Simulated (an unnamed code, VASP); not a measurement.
**WSeS: VASP beside the unnamed code**

Wanted: the spread between two codes on one cell, functional and k mesh. The cell is taken from a series of runs on this material, whose earlier steps may have relaxed, scaled, displaced or heated it; both programs get it as it stands.

Method: plane waves, with VASP 6.6.1 beside it; PBEsol, in the unnamed code.

### Step 1. Set-up

The cell holds 3 atoms: 1 W, 1 S and 1 Se. Cell: a = 3.367 Å, b = 3.248 Å, c = 30.400 Å, α = 90.0°, β = 90.0°, γ = 121.2°. Vacuum lies along c.

Structure file:

```cif
data_structure
_symmetry_space_group_name_H-M 'P 1'
_symmetry_Int_Tables_number 1
_cell_length_a 3.3673
_cell_length_b 3.2478
_cell_length_c 30.4000
_cell_angle_alpha 90.000
_cell_angle_beta 90.000
_cell_angle_gamma 121.225
_cell_volume 284.31
loop_
_atom_site_label
_atom_site_type_symbol
_atom_site_fract_x
_atom_site_fract_y
_atom_site_fract_z
_atom_site_occupancy
W1 W 0.33114 0.66228 0.32974 1
S2 S 0.66789 0.33578 0.37921 1
Se3 Se 0.66764 0.33528 0.27460 1
```

### Step 2. The unnamed code: zone-centre phonons, PBEsol, pair 1

The unnamed code runs on its PAW soft_1 files.

Second derivatives magnify differences that forces hide, and they need a tight electronic threshold.

The input, input.yaml:

```yaml
crystal:
  lattice:
    - [3.3673460294, 0.0, 0.0]
    - [-1.6836730147, 2.777340195, 0.0]
    - [0.0, 0.0, 30.4]
  atoms:
    - { symbol: W, position: [0.3311386523, 0.6622773045, 0.3297435554] }
    - { symbol: S, position: [0.6678885185, 0.335777037, 0.3792071778] }
    - { symbol: Se, position: [0.6676394959, 0.3352789918, 0.2746018984] }
  periodic: [true, true, false]
kpoints:
  mp_grid: { grid: [12, 12, 1] }
hamiltonian:
  xc: pbesol
  pseudopotentials: { kind: paw, paw: { folder: soft_1 }, xc_functional: pbe }
scf:
  occupations: { method: fixed }
output:
  eigenvalues: true
phonons:
  method: dfpt
```

Started as:

```console
> dft run input.yaml --threads 4 --pin off --max-ram 16384MiB --backend cpu --events-out ev --progress --plain --runs-dir out
```

Numbers of over 12 decimals in the logs are rounded to 6 here.

The log of the run:

```text
zone centre: on kpoints.mp_grid the ground state, and the responses unless they are solved on pairs of k-points, stand on 43 of the mesh's 144 k-points, reduced under 2 symmetry operations, with k and −k counted as one. Each operation leaves every solved displacement unchanged or reverses it
Engine: dft, aarch64-unknown-linux-gnu
Pseudopotentials: kind: paw
Pseudopotential: W, paw, valence charge 14, recommended cutoff 420 eV (normal), soft_1/W.paw
Pseudopotential: S, paw, valence charge 6, recommended cutoff 420 eV (normal), soft_1/S.paw
Pseudopotential: Se, paw, valence charge 16, recommended cutoff 420 eV (normal), soft_1/Se.paw
Functional definition: PBEsol
  exchange = pbesol_x
  correlation = pbesol_c
Crystal: 3 atoms, lattice volume = 284.309 Å³
Basis set: ecut = 420 eV, 5653 PW (Γ), exchange–correlation on 48×48×432 points (8 copies of the dense FFT grid, shifted against one another)
Bands: 22, of which v1, the nominal top of the filled ones, is band 18 counted from 1 (17 counted from 0)
Symmetry: 2 space group operations
k-points: 43 of 144 (time reversal used)
Non-local potential: W, projectors of the file, l = 0: 3, l = 1: 2, l = 2: 2, l = 3: 1
Non-local potential: S, projectors of the file, l = 0: 2, l = 1: 2, l = 2: 1
Non-local potential: Se, projectors of the file, l = 0: 2, l = 1: 2, l = 2: 3, l = 3: 1
PAW form: soft (Blöchl's): semilocal exchange-correlation on the pseudo side does not see the compensation charge
PAW frozen core: W, regenerated for the run's functional, and the local potential with it (the file was generated under x = pbe(κ = 0.804, μ = 0.219515), c = pbe(β = 0.066725))
PAW frozen core: S, regenerated for the run's functional, and the local potential with it (the file was generated under x = pbe(κ = 0.804, μ = 0.219515), c = pbe(β = 0.066725))
PAW frozen core: Se, regenerated for the run's functional, and the local potential with it (the file was generated under x = pbe(κ = 0.804, μ = 0.219515), c = pbe(β = 0.066725))
PAW one-centre angular grid: W, 590 points (default); XC on 64 Gauss nodes
PAW one-centre angular grid: S, 110 points (default); XC on 64 Gauss nodes
PAW one-centre angular grid: Se, 590 points (default); XC on 64 Gauss nodes
Initial density: superposition of atomic densities (neutral atoms: chi_scale 0, normalization atom)
Initial wavefunctions: pseudopotential atomic-orbital guess
Functional: x = pbesol(κ = 0.804, μ = 0.123457), c = pbesol(β = 0.046)
SCF iter   1: F=—  HF=-16569.182301 eV  |F-HF|=—  |Δ(HF+E_count)|=         —  Δρ=1.81e-2  dr2=1.35e0  ethr=3.10e-3  ⟨swp⟩=7.5  Hψ=5438  notcnv=0  defer=78
preconditioner: auto → Resta (q_TF=auto, 1.933 Å⁻¹)  ε∞=2.2  [insulator: Δε(μ)=1.249 eV  Ē_g=8.669 eV  n_scr=18 (ndim 8)  ℏωp=9.3 eV  f_vac=0.765  ε∞_Penn≈2.2  vacuum switching on, ρ_ref=5.5e-3 e/Å³]
SCF iter   2: F=—  HF=-16568.899102 eV  |F-HF|=—  |Δ(HF+E_count)|=   2.83e-1  Δρ=8.94e-3  dr2=8.42e-1  ethr=3.10e-3  ⟨swp⟩=4.3  Hψ=2101  notcnv=0  defer=83
SCF iter   3: F=—  HF=-16568.898139 eV  |F-HF|=—  |Δ(HF+E_count)|=   9.63e-4  Δρ=6.58e-3  dr2=1.02e0  ethr=2.34e-3  ⟨swp⟩=4.0  Hψ=1647  notcnv=0  defer=77
SCF iter   4: F=—  HF=-16568.797343 eV  |F-HF|=—  |Δ(HF+E_count)|=   1.01e-1  Δρ=2.39e-3  dr2=1.63e-2  ethr=2.34e-3  ⟨swp⟩=3.3  Hψ=1523  notcnv=0  defer=84
SCF iter   5: F=—  HF=-16568.802178 eV  |F-HF|=—  |Δ(HF+E_count)|=   4.84e-3  Δρ=1.49e-3  dr2=6.70e-3  ethr=4.52e-5  ⟨swp⟩=4.1  Hψ=2212  notcnv=0  defer=86
SCF iter   6: F=—  HF=-16568.800941 eV  |F-HF|=—  |Δ(HF+E_count)|=   1.24e-3  Δρ=3.77e-4  dr2=4.96e-4  ethr=1.86e-5  ⟨swp⟩=3.8  Hψ=2052  notcnv=0  defer=86
SCF iter   7: F=—  HF=-16568.801007 eV  |F-HF|=—  |Δ(HF+E_count)|=   6.60e-5  Δρ=1.24e-4  dr2=5.08e-5  ethr=1.38e-6  ⟨swp⟩=2.5  Hψ=1699  notcnv=0  defer=86
SCF iter   8: F=—  HF=-16568.801030 eV  |F-HF|=—  |Δ(HF+E_count)|=   2.32e-5  Δρ=3.72e-5  dr2=3.43e-6  ethr=1.41e-7  ⟨swp⟩=3.7  Hψ=2158  notcnv=0  defer=86
SCF iter   9: F=—  HF=-16568.801021 eV  |F-HF|=—  |Δ(HF+E_count)|=   8.67e-6  Δρ=1.32e-5  dr2=4.26e-7  ethr=9.54e-9  ⟨swp⟩=3.3  Hψ=2086  notcnv=0  defer=83
SCF iter  10: F=—  HF=-16568.801021 eV  |F-HF|=—  |Δ(HF+E_count)|=   9.50e-8  Δρ=2.51e-6  dr2=3.92e-8  ethr=1.18e-9  ⟨swp⟩=3.3  Hψ=2091  notcnv=0  defer=82
SCF iter  11: F=—  HF=-16568.801021 eV  |F-HF|=—  |Δ(HF+E_count)|=   2.44e-8  Δρ=9.86e-7  dr2=5.25e-9  ethr=1.09e-10  ⟨swp⟩=3.7  Hψ=2144  notcnv=0  defer=82
SCF iter  12: F=—  HF=-16568.801021 eV  |F-HF|=—  |Δ(HF+E_count)|=   6.50e-9  Δρ=5.62e-7  dr2=1.11e-8  ethr=1.46e-11  ⟨swp⟩=3.6  Hψ=1842  notcnv=0  defer=82
SCF iter  13: F=—  HF=-16568.801021 eV  |F-HF|=—  |Δ(HF+E_count)|=  1.06e-10  Δρ=1.35e-7  dr2=2.11e-10  ethr=1.46e-11  ⟨swp⟩=2.3  Hψ=1105  notcnv=0  defer=82
SCF iter  14: F=-16568.801021 eV  HF=-16568.801021 eV  |F-HF|=5.82e-11  |Δ(HF+E_count)|=  8.40e-10  Δρ=7.51e-8  dr2=1.93e-11  ethr=1.00e-12  ⟨swp⟩=20.6  Hψ=9690  notcnv=0
SCF 1 converged in 14 iterations: F = -16568.801021 eV  dr2 = 1.93e-11
  greatest PAW one-centre occupation: 1.000 electrons in one spin orbital (limit 2), on the Se atom at site 2 (counted from 0), in its partial waves of l = 2
DFPT response loops at Γ: preconditioner auto → none (the input reference at scf.mixing.eps_inf says where Resta's filter doesn't serve); β = 0.50; Broyden in place of MSR1
SCF converged after 14 iterations
Free energy (F): -16568.801021 eV
Harris-Foulkes:  -16568.801021 eV  (|F-HF|=5.82e-11)
Internal energy: -16568.801021 eV  (E = F + TS)
E sigma→0 (E₀):  -16568.801021 eV
Fermi energy:    -5.410798 eV
--- Per-component energies (eV) ---
  E_band       = -1146.247006
  E_kinetic    = 637.722724
  E_local      = -80378.692401  (includes V_loc(G=0)·N_el)
  E_nonlocal   = -340.630827
  E_hartree    = 39850.950628
  E_xc         = -438.244446
  E_vxc        = -403.731503  (∫ρ·V_xc dr)
  E_paw        = -11129.534097  (= ΣΔE_a)
  E_vpaw       = -362.816164  (= ΣTr[D̂ρ^β])
  E_aug_tail   = -0.000215  (compensation charges beyond the density's cutoff)
  E_ewald      = 35228.335354
  E_core_change = 1.292259  (= ΣΔE_core)
  E_smearing   = -0.000000  (= −TS)
  E_closure    = -0.000000  (closes the sum)
  Σ components = -16568.801021   (vs F -16568.801021, Δ=0.00e0)
--- Band table (eV; the first three rows and the last of 43) ---
  k-point 0: bands = [... 14 lower, -7.5513, -7.1403, -6.7900, -5.4108, -2.7999, -2.6219, -2.5547, -2.1709]
  k-point 1: bands = [... 14 lower, -7.7633, -7.3108, -6.7348, -5.4602, -2.7785, -2.7754, -2.5610, -2.5096]
  k-point 2: bands = [... 14 lower, -8.3245, -7.6298, -6.7924, -5.7021, -3.1619, -3.0493, -2.7757, -2.0825]
  k-point 42: bands = [... 14 lower, -8.8665, -8.8226, -7.3642, -5.9526, -3.4912, -2.9148, -2.1323, -0.7764]
--- Phonons (Γ-DFPT): 9 representative perturbations + reference, on 43 of 144 k-points (Σ response iterations 40) ---
  k mesh reduced under 2 symmetry operations, with k and −k counted as one. Each operation leaves every solved displacement unchanged or reverses it
  ASR residual: 1.369e-4 → 0.000e0 eV/Å²; symmetrization residual: 8.223e-6 eV/Å²
  ASR residual per site (eV/Å²): 1.37e-4 3.98e-5 1.03e-5
  Γ frequencies (cm⁻¹): 0.00 0.00 0.00 196.27 200.87 277.80 315.61 325.47 409.10
  non-analytic LO–TO correction: not included (Born effective charges unavailable; polar crystals: no LO–TO splitting at Γ)
```

Elapsed: 96 s, on 4 threads of Arm Neoverse V1, shared host; peak memory 1.3 GiB.

(Part 1 of 3 ends here.)

[Lines on the potential files, build, host, timing and source positions are cut from VASP's logs without a mark.]

[Logs are printed without paths, hosts, clocks, repeated set-up lines and the standing remarks that a program may print on its own settings, such as how far it seeks lower states.]

[Hosts, paths, dates, database ids (printed as entryN), source tags and the programs' standing remarks are cut or masked in the printed files.]

[VASP runs that did not converge can be left out without a line of their own.]
